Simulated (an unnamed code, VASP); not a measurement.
**Two plane-wave programs on Ge2Sb**

Contents of INCAR:

```
SYSTEM = Ge2Sb
  PREC = Accurate
  ENCUT = 600
  EDIFF = 1E-6
  ISMEAR = 0
  SIGMA = 0.1
  LREAL = .False.
  LASPH = .True.
  NELM = 60
  ALGO = Normal
  ISIF = 3
  LWAVE = .False.
  LCHARG = .False.
  GGA = PE
  IBRION = 2
  NSW = 90
  EDIFFG = -0.04
```

Contents of KPOINTS:

```
Automatic mesh
0
Gamma
  6 6 4
  0 0 0
```

The input POSCAR:

```
Ge2Sb
1.0
    3.7309549500      0.0000000000      0.0000000000
   -1.8654774700      3.2311017600      0.0000000000
    0.0000000000      0.0000000000      5.5562592400
Ge Sb
2 1
Direct
    0.0000000000      0.0000000000      0.6578728900
    0.0000000000      0.0000000000      0.3421271100
    0.0000000000      0.0000000000      0.0000000000
```

Input for the unnamed code:

```yaml
crystal:
  lattice:
    - [3.73095495, 0.0, 0.0]
    - [-1.86547747, 3.23110176, 0.0]
    - [0.0, 0.0, 5.55625924]
  atoms:
    - { symbol: Ge, position: [0.0, 0.0, 0.65787289] }
    - { symbol: Ge, position: [0.0, 0.0, 0.34212711] }
    - { symbol: Sb, position: [0.0, 0.0, 0.0] }
basis:
  ecutwfc: 420
kpoints:
  mp_grid: { grid: [6, 6, 4] }
hamiltonian:
  xc: pbe
scf:
  occupations: { method: gaussian, width: 0.1 }
  lower_state_search: "off"
output:
  forces: true
  stress: true
  eigenvalues: true
relax:
  adjacent_minimum: "off"
  f_tol: 0.04
  max_steps: 70
  cell: { stress_tol: 0.4 }
```

Alike in both runs: task relaxation of cell and atoms; functional PBE; k mesh 6 × 6 × 4; occupations gaussian, width 0.1 eV; no spin polarisation.

```csv
,VASP,unnamed code
version,VASP 6.6.1,unnamed code
potentials or method,"VASP PAW PBE potentials, release 64 (Ge_d, Sb), cutoff 600 eV","scalar-relativistic, plane waves, PAW"
valence electrons in the cell,33,43
```

The unnamed code gave:

```
gap on the k mesh at the Fermi level, each at its own relaxed structure (eV) : none
relaxed volume (Å³/atom)                                                     : 23.15
relaxed cell length with the largest relative difference (Å)                 : 8.442
```

Task: Which values does VASP return?

Result: gap on the k mesh at the Fermi level, each at its own relaxed structure (eV): none; relaxed volume (Å³/atom): 23.06; relaxed cell length with the largest relative difference (Å): 8.415.

A gap of «none» marks a metal or a gap that the smearing closes. VASP's potentials hold 33 valence electrons a cell and the unnamed code's 43, so a difference there can come from the potentials and not from the codes.

Spin-orbit coupling is off throughout. Noted on VASP's run: too few bands were computed for a metal, which may touch its energy and stress.

How long it took:

- unnamed code: 36 s of wall time on 1 thread of an Intel Xeon Platinum 8488C (Sapphire Rapids), started by `dft run input.yaml --threads 1 --pin off --max-ram 2560MiB --backend cpu --events-out ev --progress --plain --runs-dir out`.

Each run was timed once on a host shared with other jobs, which can slow it. The unnamed code's time covers its whole relaxation, of 20 steps. The unnamed code was a development build.

Refining the calculation:

The output of the VASP run above holds a warning:

```
Your highest band is occupied at some k-points! Unless you are
performing a calculation for an insulator or semiconductor, without
unoccupied bands, you have included TOO FEW BANDS!! Please increase
the parameter NBANDS in file INCAR to ensure that the highest band
is unoccupied at all k-points. It is always recommended to include
a few unoccupied bands to accelerate the convergence of
molecular-dynamics runs (even for insulators or semiconductors),
since the presence of unoccupied bands improves wavefunction
prediction and helps to suppress 'band-crossings'.
```

With 20 bands the highest one wasn't always empty. A run without an empty band can't tell whether further states should be occupied, and if they should, its results are off.

So the calculation was run again with this line in the INCAR, all else as before:

```
NBANDS = 28
```

The warning no longer appears.

|  | first run | second run |
| --- | --- | --- |
| relaxed volume per atom (Å³) | 23.06 | 23.07 |
| relaxed length of the third cell vector (Å) | 8.415 | 8.415 |

Here the values hardly move, which could only be known by checking.

Both runs used VASP 6.6.1, the later one in a build with local bug fixes.
